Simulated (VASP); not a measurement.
GdO:

```
CELL_PARAMETERS angstrom
2.80181 0.00000 0.00000
0.00000 2.80181 0.00000
0.00000 0.00000 2.80181
ATOMIC_POSITIONS crystal
Gd 0.00000 0.00000 0.00000
O 0.50000 0.50000 0.50000
```

The cell comes from a database or a generator and needn't be the stable form of this composition.

Base run:

| Quantity | Value |
| --- | --- |
| Program | VASP 6.6.1 |
| Functional | PBEsol |
| Potentials or basis | VASP PAW PBE potentials, recommended, but 4f in the valence |
| Cutoff | 520 eV |
| k mesh | 7 × 7 × 7 |
| Occupations | gaussian, width 0.05 eV |
| Spin | collinear spin, ferromagnetic start |
| Starting moments | [7.0, 0.0] μB |
| Fixed moment | 1 μB |
| Hubbard terms | Gd f U = 5 eV |

Its results: pressure 37.6 GPa; net moment 1.00 μB per cell; site moments Gd +0.76; O +0.01 μB.

Q: The run is repeated on the same cell with these changes: spin from collinear spin, ferromagnetic start to collinear spin, random start; fixed moment from 1 μB to none. What comes out?

A: Pressure 41.4 GPa; net moment -7.24 μB per cell; site moments Gd -6.97; O +0.03 μB.

Several settings changed at once, so the effect can't be laid on one alone.

Caveats: the PAW data sets were made with another functional, which shifts forces and pressure a little; moment held away from its start (some runs); the total moment is fixed, so each spin has its own Fermi level (some runs).

Timing: of two timed runs behind this (PBEsol+U single point; inputs of 2 atoms), the shorter took 18 s of wall time and the longer 35 s, on one MPI rank of Intel Xeon Platinum 8488C (Sapphire Rapids). Launch command: `mpirun -np 1 vasp_std > vasp.out`. The hosts were shared with other jobs.

A second look at the settings:

The output of one of the VASP runs behind these results (GdO, PBEsol+U, 7×7×7 mesh) holds a warning:

```
Your highest band is occupied at some k-points! Unless you are
performing a calculation for an insulator or semiconductor, without
unoccupied bands, you have included TOO FEW BANDS!! Please increase
the parameter NBANDS in file INCAR to ensure that the highest band
is unoccupied at all k-points. It is always recommended to include
a few unoccupied bands to accelerate the convergence of
molecular-dynamics runs (even for insulators or semiconductors),
since the presence of unoccupied bands improves wavefunction
prediction and helps to suppress 'band-crossings'.
```

With 17 bands the highest one wasn't always empty. A run without an empty band can't tell whether further states should be occupied, and if they should, its results are off.

The run was repeated with this line in the INCAR, and nothing else changed:

```
NBANDS = 24
```

The warning no longer appears.

|  | first run | second run |
| --- | --- | --- |
| pressure (GPa) | 41.36 | 41.18 |
| size of the cell's net moment (μB) | 7.24 | 7.22 |

Here the values hardly move, which could only be known by checking.

Both runs used VASP 6.6.1, the later one in a build with local bug fixes. The second took 31 s on one core of an Intel Xeon Platinum 8375C, on a shared host.
